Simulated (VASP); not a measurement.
The system is ZnCd3Se3S.

```
CELL_PARAMETERS angstrom
4.06564 0.01788 -0.00084
-2.01734 3.56291 0.08756
-0.00279 0.33280 14.02905
ATOMIC_POSITIONS crystal
Zn 0.97059 0.00179 0.98652
Cd 0.73432 0.32219 0.49722
Cd 0.32764 0.68319 0.76912
Cd 0.33112 0.67363 0.23916
Se 0.59664 0.30008 0.69616
Se 0.99394 0.97361 0.18690
Se 0.36599 0.69938 0.43023
S 0.31913 0.64506 0.94897
```

The cell was built by a generator and needn't be a form met in nature.

- Program: VASP 6.6.1
- Task: relaxation of cell and atoms
- Functional: PBE
- Potentials or basis: VASP PAW PBE potentials, release 64 (Zn, Cd, Se, S)
- Cutoff: 520 eV
- k mesh: 6 × 6 × 2
- Occupations: gaussian, width 0.15 eV
- Spin: no spin polarisation

At the start: pressure 6.6 GPa; volume 25.45 Å³/atom.

Question: Where does the relaxation end?

Answer: Over 37 steps the energy falls by 164.7 meV/atom and the volume is 27.35 Å³/atom (+7.5 %); space group Cm (No. 8, to 0.05 Å).

The path:
```csv
step,energy change (eV),largest force (eV/Å),pressure (GPa),volume (Å³)
1,0.0000,2.8723,6.64,203.61
2,-0.9288,0.7524,-2.97,236.01
3,-0.9965,1.0063,-1.47,227.74
4,-1.1814,0.6933,-0.66,222.28
5,-1.2522,0.3664,0.83,215.52
6,-1.2562,0.3582,0.54,216.90
7,-1.2871,0.1543,-0.04,219.01
8,-1.2879,0.1676,-0.08,219.34
9,-1.2948,0.1107,-0.01,219.02
10,-1.3004,0.1111,0.13,218.33
11,-1.3043,0.0828,-0.02,219.24
12,-1.3045,0.0746,-0.12,219.49
13,-1.3059,0.0596,0.07,218.73
14,-1.3059,0.0598,0.05,218.72
15,-1.3070,0.0409,0.02,218.88
16,-1.3076,0.0575,-0.02,219.02
17,-1.3080,0.1005,-0.11,219.29
18,-1.3085,0.1002,-0.05,219.19
19,-1.3095,0.1068,-0.01,218.96
20,-1.3104,0.1128,0.11,218.50
21,-1.3116,0.0642,0.06,218.71
22,-1.3122,0.0588,0.00,218.84
23,-1.3130,0.0637,-0.05,219.09
24,-1.3127,0.0899,-0.15,219.60
25,-1.3131,0.0699,-0.06,219.26
26,-1.3141,0.0549,-0.03,219.10
27,-1.3144,0.0523,0.01,219.03
28,-1.3146,0.0803,0.02,218.89
29,-1.3158,0.0589,0.04,218.90
30,-1.3160,0.0540,0.03,218.90
31,-1.3163,0.0517,0.05,218.90
32,-1.3170,0.0347,-0.07,219.33
33,-1.3170,0.0338,-0.06,219.36
34,-1.3170,0.0327,-0.06,219.42
35,-1.3174,0.0348,0.00,219.06
36,-1.3175,0.0343,0.00,218.99
37,-1.3177,0.0206,0.04,218.82
```

Final structure:
```
CELL_PARAMETERS angstrom
4.23753 0.00012 0.00138
-2.11974 3.67491 -0.00130
0.00315 0.00903 14.05135
ATOMIC_POSITIONS crystal
Zn 0.98815 0.99294 0.99411
Cd 0.67249 0.32974 0.50444
Cd 0.32647 0.65974 0.76694
Cd 0.33194 0.66565 0.24221
Se 0.66009 0.32680 0.69440
Se 0.99900 0.99942 0.17058
Se 0.33823 0.66371 0.43206
S 0.32299 0.66093 0.94953
```

Cost: the PBE cell relaxation behind this (8 atoms in its input) needed 18 min of wall time on 4 MPI ranks of AMD EPYC 7R13 (Zen 3). The command was `mpirun -np 4 vasp_std > vasp.out`. The host was shared with other jobs.

Refining the calculation:

There is a warning in the output of the VASP run above:

```
You have a (more or less) 'small supercell' and for smaller cells
it is recommended to use the reciprocal-space projection scheme!
The real-space optimization is not efficient for small cells and it
is also less accurate ...
Therefore, set LREAL=.FALSE. in the INCAR file.
```

LREAL = Auto evaluates the projectors on a real-space grid. That approximation is meant to save time in large cells, and LREAL = .FALSE. avoids its error.

The run was repeated with this line in the INCAR, and nothing else changed:

```
LREAL = .FALSE.
```

The warning no longer appears.

|  | first run | second run |
| --- | --- | --- |
| relaxed volume per atom (Å³) | 27.35 | 27.40 |
| relaxed length of the first cell vector (Å) | 4.238 | 4.245 |
| relaxed length of the third cell vector (Å) | 14.051 | 14.034 |

Here the values hardly move, which could only be known by checking.

Both runs used VASP 6.6.1, the later one in a build with local bug fixes. The second took 52 min on one core of an Intel Xeon Platinum 8375C, on a shared host.
